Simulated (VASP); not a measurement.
# Band-edge properties of Cu2O, part 2 of 2

Aim: the gap of Cu2O, the masses at its band edges and their response to strain. The start is a cell from a database of measured crystal structures.

VASP 6.6.1, plane waves and PAW; the level of theory is named at each step.

So far, least gap on mesh and path (eV): step 3 (bands on a dense mesh) 0.491; step 6 (bands on the mesh of the strain series) 0.491; step 8 (bands of the strained cell, strain hydrostatic -0.5 %) 0.525; step 10 (bands of the strained cell, strain hydrostatic 0.5 %) 0.457.

The database entry behind the starting cell differs from later determinations by our own check (0.1 to 0.3 % short, probably kX units), so it need not match the best structure at ambient conditions.

## Step 12: Bands of the strained cell, strain along x -0.5 %

The input, INCAR:

```
SYSTEM = Cu2O
PREC = Accurate
ENCUT = 520
EDIFF = 1E-06
NELM = 100
ISMEAR = 0
SIGMA = 0.02
LREAL = .FALSE.
ALGO = Normal
GGA = PS
NBANDS = 44
LORBIT = 11
LWAVE = .FALSE.
LCHARG = .FALSE.
KPAR = 4
ISIF = 2
```

The input, POSCAR:

```
Cu2O
1.0
    4.2387000000      0.0000000000      0.0000000000
    0.0000000000      4.2600000000      0.0000000000
    0.0000000000      0.0000000000      4.2600000000
Cu O
4 2
Direct
    0.2500000000      0.2500000000      0.2500000000
    0.2500000000      0.7500000000      0.7500000000
    0.7500000000      0.7500000000      0.2500000000
    0.7500000000      0.2500000000      0.7500000000
    0.0000000000      0.0000000000      0.0000000000
    0.5000000000      0.5000000000      0.5000000000
```

The input, KPOINTS:

```
Automatic mesh
0
Gamma
6 6 6
0 0 0
```

The input, KPOINTS_OPT:

```
Line mode
16
Line-mode
Reciprocal
  0.00000000   0.00000000   0.00000000 GAMMA
  0.00000000   0.00000000   0.50000000 X

  0.00000000   0.00000000   0.50000000 X
  0.00000000   0.50000000   0.50000000 M

  0.00000000   0.50000000   0.50000000 M
  0.00000000   0.00000000   0.00000000 GAMMA

  0.00000000   0.00000000   0.00000000 GAMMA
  0.50000000   0.00000000   0.00000000 Z

  0.50000000   0.00000000   0.00000000 Z
  0.50000000   0.00000000   0.50000000 R

  0.50000000   0.00000000   0.50000000 R
  0.50000000   0.50000000   0.50000000 A

  0.50000000   0.50000000   0.50000000 A
  0.50000000   0.00000000   0.00000000 Z

  0.00000000   0.00000000   0.50000000 X
  0.50000000   0.00000000   0.50000000 R

  0.00000000   0.50000000   0.50000000 M
  0.50000000   0.50000000   0.50000000 A
```

Potentials, in the order of the species: Cu and O (PBE family, release 64).

Started as:

```bash
$ mpirun -np 4 vasp_std
```

The job ended after 53 s (4 MPI ranks of AMD EPYC 9R45, shared host; peak memory 1.1 GiB; 3.5 min of CPU time).

Electronic bands along the path, in eV, zero at the valence-band top; v1 is the highest filled band, c1 the lowest empty one:

```tsv
point	v4	v3	v2	v1	c1	c2	c3	c4
Γ	-1.59	-0.01	-0.01	0.00	0.49	1.13	1.17	7.89
0.47 of the way	-1.59	-1.31	-0.14	-0.14	0.96	1.98	2.47	7.13
X	-1.21	-1.21	-0.41	-0.41	2.23	2.23	4.17	4.17
0.53 of the way	-1.26	-1.26	-0.57	-0.57	2.17	2.17	3.84	3.84
M	-1.22	-1.22	-0.68	-0.68	1.85	1.85	3.82	3.82
0.53 of the way	-1.54	-1.23	-0.57	-0.26	1.34	2.46	3.01	5.59
Γ	-1.59	-0.01	-0.01	0.00	0.49	1.13	1.17	7.89
0.47 of the way	-1.59	-1.29	-0.15	-0.15	0.96	1.95	2.50	7.16
Z	-1.21	-1.21	-0.42	-0.42	2.23	2.23	4.17	4.17
0.53 of the way	-1.26	-1.26	-0.57	-0.57	2.17	2.17	3.84	3.84
R	-1.22	-1.22	-0.67	-0.67	1.85	1.85	3.82	3.82
0.47 of the way	-1.00	-1.00	-0.88	-0.61	1.67	3.31	3.32	3.34
A	-1.03	-0.58	-0.58	-0.58	2.37	2.37	2.40	4.86
0.47 of the way	-1.24	-1.08	-0.76	-0.59	2.28	2.93	2.95	4.46
Z	-1.21	-1.21	-0.42	-0.42	2.23	2.23	4.17	4.17
jump to X	-1.21	-1.21	-0.41	-0.41	2.23	2.23	4.17	4.17
0.47 of the way	-1.26	-1.26	-0.54	-0.54	2.22	2.22	3.88	3.88
R	-1.22	-1.22	-0.67	-0.67	1.85	1.85	3.82	3.82
jump to M	-1.22	-1.22	-0.68	-0.68	1.85	1.85	3.82	3.82
0.47 of the way	-1.00	-1.00	-0.88	-0.62	1.68	3.32	3.32	3.32
A	-1.03	-0.58	-0.58	-0.58	2.37	2.37	2.40	4.86
```

Of the projections kept (Cu, O), the largest for each band there; the rest of the weight can lie on other orbitals:

```tsv
point	v4	v3	v2	v1	c1	c2	c3	c4
Γ	Cu 1.00	Cu 0.86	Cu 0.86	Cu 0.86	Cu 0.87	Cu 1.00	Cu 1.00	Cu 0.63
X	Cu 0.84	Cu 0.84	Cu 0.87	Cu 0.87	Cu 0.64	Cu 0.64	Cu 1.00	Cu 1.00
M	Cu 0.84	Cu 0.84	Cu 0.87	Cu 0.87	Cu 0.88	Cu 0.88	Cu 0.51	Cu 0.51
Γ	Cu 1.00	Cu 0.86	Cu 0.86	Cu 0.86	Cu 0.87	Cu 1.00	Cu 1.00	Cu 0.63
Z	Cu 0.84	Cu 0.84	Cu 0.87	Cu 0.87	Cu 0.64	Cu 0.64	Cu 1.00	Cu 1.00
R	Cu 0.84	Cu 0.84	Cu 0.87	Cu 0.87	Cu 0.88	Cu 0.88	Cu 0.51	Cu 0.51
```

Between step 6 and this run (strain along x -0.5 %) the value for the least gap on mesh and path moves from 0.491 eV to 0.494 eV.

## Step 13: Strained cell, atoms relaxed, strain along x 0.5 %

Changes to INCAR since step 12:

```diff
@@ -10,3 +10,3 @@
 GGA = PS
-NBANDS = 44
+NBANDS = 34
 LORBIT = 11
@@ -15,2 +15,5 @@
 KPAR = 4
+IBRION = 2
+NSW = 30
 ISIF = 2
+EDIFFG = -0.003
```

Changes to POSCAR since step 12:

```diff
@@ -2,3 +2,3 @@
 1.0
-    4.2387000000      0.0000000000      0.0000000000
+    4.2813000000      0.0000000000      0.0000000000
     0.0000000000      4.2600000000      0.0000000000
```

KPOINTS is that of step 12.

Started as:

```bash
$ mpirun -np 4 vasp_std
```

It took 15 s on 4 MPI ranks; peak memory 0.82 GiB.

The forces vanish from the start, and no atom moves.

## Step 14: Bands of the strained cell, strain along x 0.5 %

Changes to INCAR since step 13:

```diff
@@ -10,3 +10,3 @@
 GGA = PS
-NBANDS = 34
+NBANDS = 44
 LORBIT = 11
@@ -15,5 +15,2 @@
 KPAR = 4
-IBRION = 2
-NSW = 30
 ISIF = 2
-EDIFFG = -0.003
```

POSCAR is that of step 13.

KPOINTS is that of step 13.

KPOINTS_OPT is that of step 12.

Started as:

```bash
$ mpirun -np 4 vasp_std
```

The job ended after 53 s (4 MPI ranks; peak memory 1.1 GiB; 3.5 min of CPU time).

The electronic bands at the labelled points (eV, zero at the valence-band top; v1 is the highest filled band, c1 the lowest empty one):

```tsv
point	v4	v3	v2	v1	c1	c2	c3	c4
Γ	-1.56	-0.01	0.00	0.00	0.48	1.17	1.21	7.81
0.47 of the way	-1.56	-1.27	-0.14	-0.13	0.94	1.99	2.49	7.14
X	-1.18	-1.18	-0.41	-0.41	2.21	2.21	4.18	4.18
0.53 of the way	-1.24	-1.24	-0.56	-0.56	2.16	2.16	3.85	3.85
M	-1.20	-1.20	-0.66	-0.66	1.85	1.85	3.81	3.81
0.53 of the way	-1.51	-1.19	-0.55	-0.26	1.32	2.45	3.03	5.60
Γ	-1.56	-0.01	0.00	0.00	0.48	1.17	1.21	7.81
0.53 of the way	-1.52	-1.46	-0.17	-0.17	1.07	2.23	2.60	6.72
Z	-1.18	-1.18	-0.40	-0.40	2.21	2.21	4.18	4.18
0.47 of the way	-1.23	-1.23	-0.53	-0.53	2.20	2.20	3.88	3.88
R	-1.20	-1.20	-0.66	-0.66	1.85	1.85	3.80	3.80
0.47 of the way	-0.98	-0.98	-0.86	-0.60	1.69	3.30	3.31	3.34
A	-1.02	-0.57	-0.57	-0.57	2.38	2.41	2.41	4.82
0.53 of the way	-1.31	-1.11	-0.68	-0.57	2.27	2.77	3.13	4.41
Z	-1.18	-1.18	-0.40	-0.40	2.21	2.21	4.18	4.18
jump to X	-1.18	-1.18	-0.41	-0.41	2.21	2.21	4.18	4.18
0.53 of the way	-1.24	-1.24	-0.56	-0.56	2.16	2.16	3.84	3.84
R	-1.20	-1.20	-0.66	-0.66	1.85	1.85	3.80	3.80
jump to M	-1.20	-1.20	-0.66	-0.66	1.85	1.85	3.81	3.81
0.53 of the way	-0.91	-0.91	-0.90	-0.59	1.77	3.17	3.17	3.54
A	-1.02	-0.57	-0.57	-0.57	2.38	2.41	2.41	4.82
```

Of the projections kept (Cu, O), the largest for each band there; the rest of the weight can lie on other orbitals:

(Unchanged from step 12.)

For the least gap on mesh and path, step 6 gave 0.491 eV; this run, with strain along x 0.5 %, gives 0.475 eV.

## Step 15: Deformation of the gap

This step: gap under strain, PBEsol; plane waves and PAW (VASP 6.6.1).

The slopes are differences of the gaps above.

This step runs nothing: it gathers the runs above.

Linear strain along the axis, or along all three; slopes differ where strain splits an edge or moves it to another point. Gap under strain:

```tsv
strain	gap at -0.5 % (eV)	gap unstrained (eV)	gap at +0.5 % (eV)	slope under compression (eV per unit strain)	slope under tension (eV per unit strain)
hydrostatic	0.5255	0.4907	0.4572	-6.96	-6.7
along x	0.4938	0.4907	0.4752	-0.62	-3.1
```

## Step 16: Orbitals for bands with HSE06

This step: PBE; plane waves and PAW (Cu, O) (VASP 6.6.1).

The hybrid starts from PBE orbitals, which saves many expensive cycles.

The input, INCAR:

```
SYSTEM = Cu2O
PREC = Accurate
ENCUT = 520
EDIFF = 1E-05
NELM = 100
ISMEAR = 0
SIGMA = 0.02
LREAL = .FALSE.
ALGO = Normal
GGA = PE
NBANDS = 34
LORBIT = 11
LWAVE = .TRUE.
LCHARG = .FALSE.
KPAR = 4
```

Changes to POSCAR since step 14:

```diff
@@ -2,3 +2,3 @@
 1.0
-    4.2813000000      0.0000000000      0.0000000000
+    4.2600000000      0.0000000000      0.0000000000
     0.0000000000      4.2600000000      0.0000000000
```

The input, KPOINTS:

```
Automatic mesh
0
Gamma
4 4 4
0 0 0
```

Started as:

```bash
$ mpirun -np 4 vasp_std
```

Wall time 5.6 s (4 MPI ranks); peak memory 0.63 GiB; 20 s of CPU time.

A gap read on the k-mesh alone can miss the band edges.

This step gave:

| Item | Value |
| --- | --- |
| bands | 34 |
| irreducible k-points | 10 |
| symmetry operations | 48 |
| free energy (TOTEN) | -27.21 eV |
| Fermi energy | 4.880 eV |
| pressure | 4.381 GPa |
| gap on the k-mesh | 0.5180 eV |
| least direct gap on the k-mesh | 0.5180 eV |

At this level the gap is 0.52 eV on the k-mesh of the self-consistent run, which can miss the band edges.

## Step 17: Bands with HSE06

This step: HSE06; plane waves and PAW (Cu, O) (VASP 6.6.1).

A quarter of screened exact exchange corrects much of the semilocal gap error; its cost forces a coarser mesh.

The input, INCAR:

```
SYSTEM = Cu2O
PREC = Accurate
ENCUT = 520
EDIFF = 1E-06
NELM = 100
ISMEAR = 0
SIGMA = 0.02
LREAL = .FALSE.
ALGO = Normal
LHFCALC = .TRUE.
AEXX = 0.25
GGA = PE
HFSCREEN = 0.2
LASPH = .TRUE.
NBANDS = 34
PRECFOCK = Fast
LORBIT = 11
LWAVE = .FALSE.
LCHARG = .FALSE.
KPAR = 4
ISIF = 2
```

POSCAR is that of step 16.

KPOINTS is that of step 16.

The input, KPOINTS_OPT:

```
Line mode
8
Line-mode
Reciprocal
  0.00000000   0.00000000   0.00000000 GAMMA
  0.00000000   0.50000000   0.00000000 X

  0.00000000   0.50000000   0.00000000 X
  0.50000000   0.50000000   0.00000000 M

  0.50000000   0.50000000   0.00000000 M
  0.00000000   0.00000000   0.00000000 GAMMA

  0.00000000   0.00000000   0.00000000 GAMMA
  0.50000000   0.50000000   0.50000000 R

  0.50000000   0.50000000   0.50000000 R
  0.00000000   0.50000000   0.00000000 X

  0.50000000   0.50000000   0.00000000 M
  0.50000000   0.50000000   0.50000000 R
```

The WAVECAR or CHGCAR of an earlier step is read.

Started as:

```bash
$ mpirun -np 4 vasp_std
```

Elapsed: 36 min, on 4 MPI ranks; peak memory 1.3 GiB; 2.4 h of CPU time.

Numbers from this step:

```
SCF cycles                        : 11
free energy (TOTEN)               : -31.71 eV
Fermi energy                      : 3.917 eV
pressure                          : 2.619 GPa
least gap on mesh and path        : 2.042 eV
least direct gap on mesh and path : 2.042 eV
```

Electronic bands along the path, in eV, zero at the valence-band top; v1 is the highest filled band, c1 the lowest empty one:

```tsv
point	v4	v3	v2	v1	c1	c2	c3	c4
Γ	-2.27	0.00	0.00	0.00	2.04	2.52	2.52	10.12
0.43 of the way	-2.27	-1.21	-0.10	-0.10	2.47	3.21	3.76	9.10
X	-1.73	-1.73	-0.32	-0.32	3.85	3.85	5.67	5.67
0.57 of the way	-1.79	-1.79	-0.56	-0.56	3.72	3.72	5.48	5.48
M	-1.76	-1.76	-0.70	-0.70	3.40	3.40	5.53	5.53
0.57 of the way	-2.11	-1.34	-0.56	-0.19	2.82	3.80	4.33	7.62
Γ	-2.27	0.00	0.00	0.00	2.04	2.52	2.52	10.12
0.57 of the way	-1.79	-1.04	-1.04	-0.55	3.67	4.65	4.65	6.00
R	-0.91	-0.77	-0.77	-0.77	3.86	3.86	3.86	6.83
0.57 of the way	-1.84	-1.57	-0.62	-0.56	3.84	4.37	4.68	6.14
X	-1.73	-1.73	-0.32	-0.32	3.85	3.85	5.67	5.67
jump to M	-1.76	-1.76	-0.70	-0.70	3.40	3.40	5.53	5.53
0.43 of the way	-1.36	-1.36	-0.76	-0.75	3.12	4.87	4.98	4.98
R	-0.91	-0.77	-0.77	-0.77	3.86	3.86	3.86	6.83
```

Of the projections kept (Cu, O), the largest for each band there; the rest of the weight can lie on other orbitals:

```tsv
point	v4	v3	v2	v1	c1	c2	c3	c4
Γ	Cu 1.00	Cu 0.86	Cu 0.86	Cu 0.86	Cu 0.86	Cu 1.00	Cu 1.00	Cu 0.64
X	Cu 0.79	Cu 0.79	Cu 0.86	Cu 0.86	Cu 0.65	Cu 0.65	Cu 1.00	Cu 1.00
M	Cu 0.79	Cu 0.79	Cu 0.86	Cu 0.86	Cu 0.89	Cu 0.89	Cu 0.53	Cu 0.53
Γ	Cu 1.00	Cu 0.86	Cu 0.86	Cu 0.86	Cu 0.86	Cu 1.00	Cu 1.00	Cu 0.64
R	Cu 0.98	Cu 0.91	Cu 0.91	Cu 0.91	Cu 0.57	Cu 0.57	Cu 0.57	Cu 0.65
X	Cu 0.79	Cu 0.79	Cu 0.86	Cu 0.86	Cu 0.65	Cu 0.65	Cu 1.00	Cu 1.00
```

At this level the gap is 2.04 eV.

The path shows a direct gap of 2.04 eV (valence top at Γ, conduction bottom at Γ).

## Step 18: What came out

| Quantity | Value |
| --- | --- |
| gap, PBEsol | 0.491 eV |
| gap, HSE06 without spin-orbit coupling | 2.04 eV |
| electron masses, over edge bands and x, y, z | 0.93 to 0.93 electron masses |
| hole masses, over edge bands and x, y, z | 0.14 to 3.3 electron masses |
| mean electronic dielectric constant | 9.97 |

What this shows: In this Pn-3m structure, which need not be the stable phase, the PBEsol gap is 0.49 eV and direct. HSE06, on a coarser mesh, gives 2.04 eV, 1.55 eV more. The two step lengths give masses within 2 % of each other, so the edges are near parabolic along x, y and z; other directions were not tested. The valence top is degenerate by symmetry; spin-orbit coupling, left out here, would split off part of it and change the hole masses, little for light elements. The strain series leaves spin-orbit coupling out, which changes how the degenerate top splits under uniaxial strain, so those slopes would differ with it. Stretching all axes by 0.5 % moves the gap by -34 meV. Where a small direct gap sets a mass, a semilocal functional that makes the gap too small makes the mass too light; phonons, excitons and temperature are left out.

Calculation against experiment:

```
                  quantity  measured           PBEsol            HSE06
band gap (direct gap) (eV)      2.17  0.49 (-1.68 eV)  2.04 (-0.13 eV)
```

Measured values from arxiv:2103.03167 (2021).

How well it matches: For the band gap, of the levels listed nearest comes HSE06 (-0.13 eV, good agreement) and farthest PBEsol (-1.68 eV, a clear miss). Zero-point and thermal motion shift the measured gap.

## Correction: LASPH was left off and too coarse a k mesh for the dielectric tensor

This part doesn't show the input or log of the run discussed here.

The input of the phonon run of Cu2O at PBEsol doesn't set LASPH, which is off by default. Inside the PAW spheres, exchange and correlation then miss part of what the density's non-spherical shape contributes. That usually matters most for d and f shells, such as those of Cu, and VASP doesn't warn of it.

The dielectric tensor of the same run comes from a 6×6×6 mesh. It converges far more slowly with the k mesh than the energy does, because the transitions with the least energy weigh most and often lie in a small part of the zone. VASP doesn't warn of that, so only denser meshes can show it.

The rerun turns LASPH on and has a denser mesh (without the modes, to save time). Changes to INCAR:

```diff
-IBRION = 8
+LASPH = .TRUE.
```

KPOINTS:

```
Automatic mesh
0
Gamma
18 18 18
0 0 0
```

VASP rounds the bands to 36 for these ranks. The runs of the test:

| run | LASPH | k mesh | ε∞ xx | wall time |
| --- | --- | --- | --- | --- |
| first run | off | 6×6×6 | 9.969 | 3.1 min |
| the same again | off | 6×6×6 | 9.969 | 87 s |
| test | on | 9×9×9 | 9.402 | 1.8 min |
| test | on | 12×12×12 | 9.286 | 3.6 min |
| rerun | on | 18×18×18 | 9.247 | 8.7 min |

The last two rows agree within 0.039 in ε∞, so these results are converged in these settings to about that. The first run was on 4 MPI ranks of AMD EPYC 9R45 (Zen 5), shared host. The new runs used another build of VASP 6.6.1, on 16 MPI ranks of AMD EPYC (Zen 4) in a virtual machine, shared host.

ε∞ xx goes from 9.969 to 9.247 (-7.2 %). The new values replace the first ones. The other numbers above are still those of the first settings.

[Lines on the potential files, build, host, timing and source positions are cut from VASP's logs without a mark.]

[Logs are printed without paths, hosts, clocks, repeated set-up lines and the standing remarks that a program may print on its own settings, such as how far it seeks lower states.]

[Hosts, paths, dates, database ids (printed as entryN), source tags and the programs' standing remarks are cut or masked in the printed files.]

[In band tables of VASP the shares of atoms and orbitals are scaled to a sum of 1 inside the atoms' spheres.]
